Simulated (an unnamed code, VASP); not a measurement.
# Cross-check of Te2Pt between VASP and the unnamed code, part 2 of 2

Aim: how closely do two programs agree when they are given the same cell, functional and k mesh? Of the first pair: The structure shown is the start of the unnamed-code relaxation below; VASP solves that cell, so the two are compared at the walk's first step.

VASP 6.6.1 and the unnamed code.

So far: The structure; the unnamed code: relaxation, PBE; VASP: single point, PBE, start cell, pair 1.

## 3. VASP: single point, PBE, start cell, pair 1 (continued)

Level of this step: PBE; plane waves and PAW (Pt, Te) (VASP).

Numbers of over 12 decimals in the logs are rounded to 6 here.

From OUTCAR (step 3):

```text
ion  position               nearest neighbor table
   1  0.333  0.667  0.321-   3 2.66   2 2.66   2 2.66   3 2.66   3 2.66   2 2.66
   2  0.000  0.000  0.366-   1 2.66   1 2.66   1 2.66   3 3.48   3 3.48   3 3.48
   3  0.667  0.333  0.276-   1 2.66   1 2.66   1 2.66   2 3.48   2 3.48   2 3.48

  LATTYP: Found a hexagonal cell.
 ALAT       =     4.0100000000
 C/A-ratio  =     7.2321695761

 Subroutine GETGRP returns: Found 12 space group operations
 (whereof  6 operations were pure point group operations)

The static configuration has the point symmetry C_3v.
 The point group associated with its full space group is D_3d.

 Found     10 irreducible k-points:

   k-points           NKPTS =     10   k-points in BZ     NKDIM =     10   number of bands    NBANDS=     17

   dimension x,y,z NGX =    28 NGY =   28 NGZ =  192
   dimension x,y,z NGXF=    56 NGYF=   56 NGZF=  384

   ENCUT  =  400.0 eV  29.40 Ry    5.42 a.u.   6.54  6.54 47.29*2*pi/ulx,y,z

   NELECT =      22.0000    total number of electrons

 k-points in reciprocal lattice and weights: Automatic mesh
   0.00000000  0.00000000  0.00000000       0.016
   0.12500000  0.00000000  0.00000000       0.094
   0.25000000  0.00000000  0.00000000       0.094
   0.37500000  0.00000000  0.00000000       0.094
   0.50000000  0.00000000  0.00000000       0.047
   0.12500000  0.12500000  0.00000000       0.094
   0.25000000  0.12500000  0.00000000       0.188
   0.37500000  0.12500000  0.00000000       0.188
   0.25000000  0.25000000  0.00000000       0.094
   0.37500000  0.25000000  0.00000000       0.094

 dipolmoment           0.000000      0.000000      0.000001 electrons x Angstroem

 average (electrostatic) potential at core
       1 -77.0253       2 -97.0519       3 -97.0519

 E-fermi :  -2.0028

 k-point     1 :       0.0000    0.0000    0.0000
  band No.  band energies     occupation
    ...
      7      -5.9728      2.00000
      8      -4.2088      2.00000
      9      -2.9837      2.00000
     10      -2.5310      1.99995
     11      -2.5310      1.99995
     12       0.0474      0.00000
     13       0.0474      0.00000
     14       1.4341      0.00000
     15       1.4800      0.00000
     16       2.2262      0.00000
    ...

 k-point     2 :       0.1250    0.0000    0.0000
  band No.  band energies     occupation
    ...
      7      -6.0550      2.00000
      8      -4.5800      2.00000
      9      -3.0279      2.00000
     10      -2.7201      2.00000
     11      -2.6831      2.00000
     12      -0.9471      0.00000
     13      -0.1641      0.00000
     14       1.8666      0.00000
     15       1.9107      0.00000
     16       2.3936      0.00000
    ...

 k-point     3 :       0.2500    0.0000    0.0000
  band No.  band energies     occupation
    ...
      7      -6.1662      2.00000
      8      -5.2223      2.00000
      9      -3.7962      2.00000
     10      -3.3759      2.00000
     11      -2.6408      1.99999
     12      -1.5822      0.00044
     13      -0.2751      0.00000
     14       1.4533      0.00000
     15       2.4527      0.00000
     16       2.5960      0.00000
    ...

  Total        2.5362483      2.5362485      2.8335403      0.0000000      0.0000000      0.0000000
  in kB       10.0616681     10.0616689     11.2410689      0.0000000      0.0000000      0.0000000
  external PRESSURE =      10.4548020 kB  Pullay stress =       0.0000000 kB

  energy-cutoff  :      400.00
  volume of cell :      403.86
      direct lattice vectors                 reciprocal lattice vectors
     4.010000000  0.000000000  0.000000000     0.249376559  0.143977618  0.000000000
    -2.005000000  3.472762000  0.000000000     0.000000000  0.287955236  0.000000000
     0.000000000  0.000000000 29.001000000     0.000000000  0.000000000  0.034481570

 POSITION                                       TOTAL-FORCE (eV/Angst)
 -----------------------------------------------------------------------------------
     -0.00000      2.31518      9.30025         0.000000      0.000000     -0.000000
      0.00000      0.00000     10.60050        -0.000000     -0.000000      1.097371
      2.00500      1.15759      8.00000        -0.000000     -0.000000     -1.097371
 -----------------------------------------------------------------------------------
    total drift:                               -0.000000     -0.000016      0.000083

  FREE ENERGIE OF THE ION-ELECTRON SYSTEM (eV)
  ---------------------------------------------------
  free  energy   TOTEN  =       -13.3883379544 eV

  energy  without entropy=      -13.3882937478  energy(sigma->0) =      -13.38831585

 vacuum level on the upper side and lower side of the slab         2.375         2.375

 total charge
# of ion       s       p       d       tot
------------------------------------------
    1        0.692   0.719   8.081   9.492
    2        1.386   1.918   0.062   3.365
    3        1.386   1.918   0.062   3.365
--------------------------------------------------
tot          3.464   4.554   8.206  16.223

[... 3 further parts left out ...]
```

The gap is read on the k-mesh alone, so it is an upper bound where the band edges lie off the mesh.

## 4. Side by side

Known differences besides the potentials themselves: the unnamed code cuts the interaction across the vacuum, VASP repeats the sheet with a dipole correction (LDIPOL); the data sets hold 50 valence electrons in the unnamed code (on its default PAW (the set named soft_2) files) and 22 in VASP; the cutoff is 420 eV in the unnamed code and 400 eV in VASP. Total energies have different zeros and are not compared.

Forces (eV/Å; atoms numbered as in POSCAR):

```csv
atom,"unnamed code x, y, z","VASP x, y, z"
Pt1,"0.000, 0.000, 0.000","0.000, 0.000, 0.000"
Te2,"0.000, 0.000, 1.115","0.000, 0.000, 1.097"
Te3,"0.000, 0.000, -1.115","0.000, 0.000, -1.097"
```

The forces differ by 8.3 meV/Å r.m.s., which is 1.6 % of the r.m.s. force of 0.517 eV/Å (both taken over all components). Where the cell holds vacuum, a pressure given here is an average over it and none of the material.

## 5. The unnamed code: relaxation, PBE

This run makes the geometry at which the two programs are then compared.

The structure compared here is the end of the unnamed-code relaxation.

This is the run of step 2 again, met here at its other cell.

## 6. VASP: single point, PBE, relaxed cell, pair 2

The same cell, functional, mesh and smearing now go to VASP, with its own data sets.

Input file INCAR:

```
SYSTEM = Te2Pt
PREC = Accurate
ENCUT = 400
EDIFF = 1E-06
NELM = 120
ISMEAR = -1
SIGMA = 0.05
LREAL = .FALSE.
ALGO = Normal
GGA = PE
NBANDS = 17
LASPH = .TRUE.
LORBIT = 11
LWAVE = .FALSE.
LCHARG = .FALSE.
ISIF = 2
LDIPOL = .TRUE.
IDIPOL = 3
DIPOL = 0.5 0.5 0.321
LVHAR = .TRUE.
GGA_COMPAT = .FALSE.
EFERMI = MIDGAP
NELMDL = -8
KPAR = 2
```

Input file POSCAR:

```
Te2Pt
1.0
    4.0235176346      0.0000000000      0.0000000000
   -2.0117588173      3.4844684842      0.0000000000
    0.0000000000      0.0000000000     29.0009996401
Pt Te
1 2
Direct
    0.3333333333      0.6666666667      0.3206872217
    0.0000000000      0.0000000000      0.3686341156
    0.6666666667      0.3333333333      0.2727403277
```

Input file KPOINTS:

```
Automatic mesh
0
Gamma
8 8 1
0 0 0
```

Potentials, in the order of the species: Pt and Te (PBE family, release 64).

Command:

```sh
mpirun -np 2 vasp_std
```

Log:

```text
[... set-up lines as in an earlier step ...]
 entering main loop
       N       E                     dE             d eps       ncg     rms          rms(c)
DAV:   1     0.148653359196E+03    0.14865E+03   -0.56988E+03   340   0.719E+02
DAV:   2     0.211658381138E+01   -0.14654E+03   -0.13979E+03   554   0.142E+02
DAV:   3    -0.137008594299E+02   -0.15817E+02   -0.15704E+02   419   0.581E+01
DAV:   4    -0.139836514483E+02   -0.28279E+00   -0.28256E+00   539   0.910E+00
[...]
DAV:  23    -0.134894694375E+02   -0.25957E-05   -0.47817E-08   368   0.114E-03    0.154E-03
DAV:  24    -0.134894717098E+02   -0.22723E-05   -0.96725E-08   343   0.183E-03    0.564E-04
DAV:  25    -0.134894723533E+02   -0.64350E-06   -0.10085E-08   375   0.379E-04
   1 F= -.13489472E+02 E0= -.13489443E+02  d E =-.583771E-04
```

From OUTCAR (step 6):

```text
  Total       -0.1386582     -0.1386582     -0.0908738      0.0000000      0.0000000      0.0000000
  in kB       -0.5463876     -0.5463876     -0.3580913      0.0000000      0.0000000      0.0000000
  external PRESSURE =      -0.4836222 kB  Pullay stress =       0.0000000 kB

 POSITION                                       TOTAL-FORCE (eV/Angst)
 -----------------------------------------------------------------------------------
     -0.00000      2.32298      9.30025         0.000000      0.000000     -0.000000
      0.00000      0.00000     10.69076        -0.000000      0.000000     -0.025375
      2.01176      1.16149      7.90974         0.000000      0.000000      0.025375
 -----------------------------------------------------------------------------------
    total drift:                                0.000000      0.000000      0.000032

  FREE ENERGIE OF THE ION-ELECTRON SYSTEM (eV)
  ---------------------------------------------------
  free  energy   TOTEN  =       -13.4894723533 eV

  energy  without entropy=      -13.4894139762  energy(sigma->0) =      -13.48944316

[... 1 part as in an earlier step ...]

[... 2 further parts left out ...]
[key lines of the parts left out:]
E-fermi :  -2.0838
```

## 7. Differences

What differs besides the data sets and the points named for the pairs above, as far as they apply: the data sets hold 50 valence electrons in the unnamed code (on its default PAW (the set named soft_2) files) and 22 in VASP. Total energies have different zeros and are not compared.

Both answers:

```csv
quantity,unnamed code,VASP,difference
gap on the k mesh (eV),0.792,0.786,+0.005
```

The largest component of a force difference here is 19 meV/Å. A gap on the mesh is an upper bound, since the band edges may lie between its points; neither run holds spin-orbit coupling, which can move the band edges of a compound of Pt. Where the cell holds vacuum, a pressure given here is an average over it and none of the material.

## 8. Summary of results

```json
{
  "r.m.s. force difference (single point, PBE, start cell, pair 1)": "1.6 % of the r.m.s. force",
  "difference in gap on the k mesh (single point, PBE, relaxed cell, pair 2)": "0.0054 eV",
  "r.m.s. force difference (single point, PBE, relaxed cell, pair 2)": "8.9 meV/Å"
}
```

What this shows: The r.m.s. force difference is 8.9 meV/Å (single point, PBE, relaxed cell, pair 2), within the 12 meV/Å picked in this series as the mark of a large difference. The data sets hold unlike numbers of valence electrons (50 in the unnamed code and 22 in VASP), so part of the differences may come from the potentials. 1 further pair of this series is not shown here. Such differences can come from data sets, numerical settings and the points named under the comparisons, not from the functional's error against experiment.

[Lines on the potential files, build, host, timing and source positions are cut from VASP's logs without a mark.]

[Logs are printed without paths, hosts, clocks, repeated set-up lines and the standing remarks that a program may print on its own settings, such as how far it seeks lower states.]

[Hosts, paths, dates, database ids (printed as entryN), source tags and the programs' standing remarks are cut or masked in the printed files.]

[VASP runs that did not converge can be left out without a line of their own.]
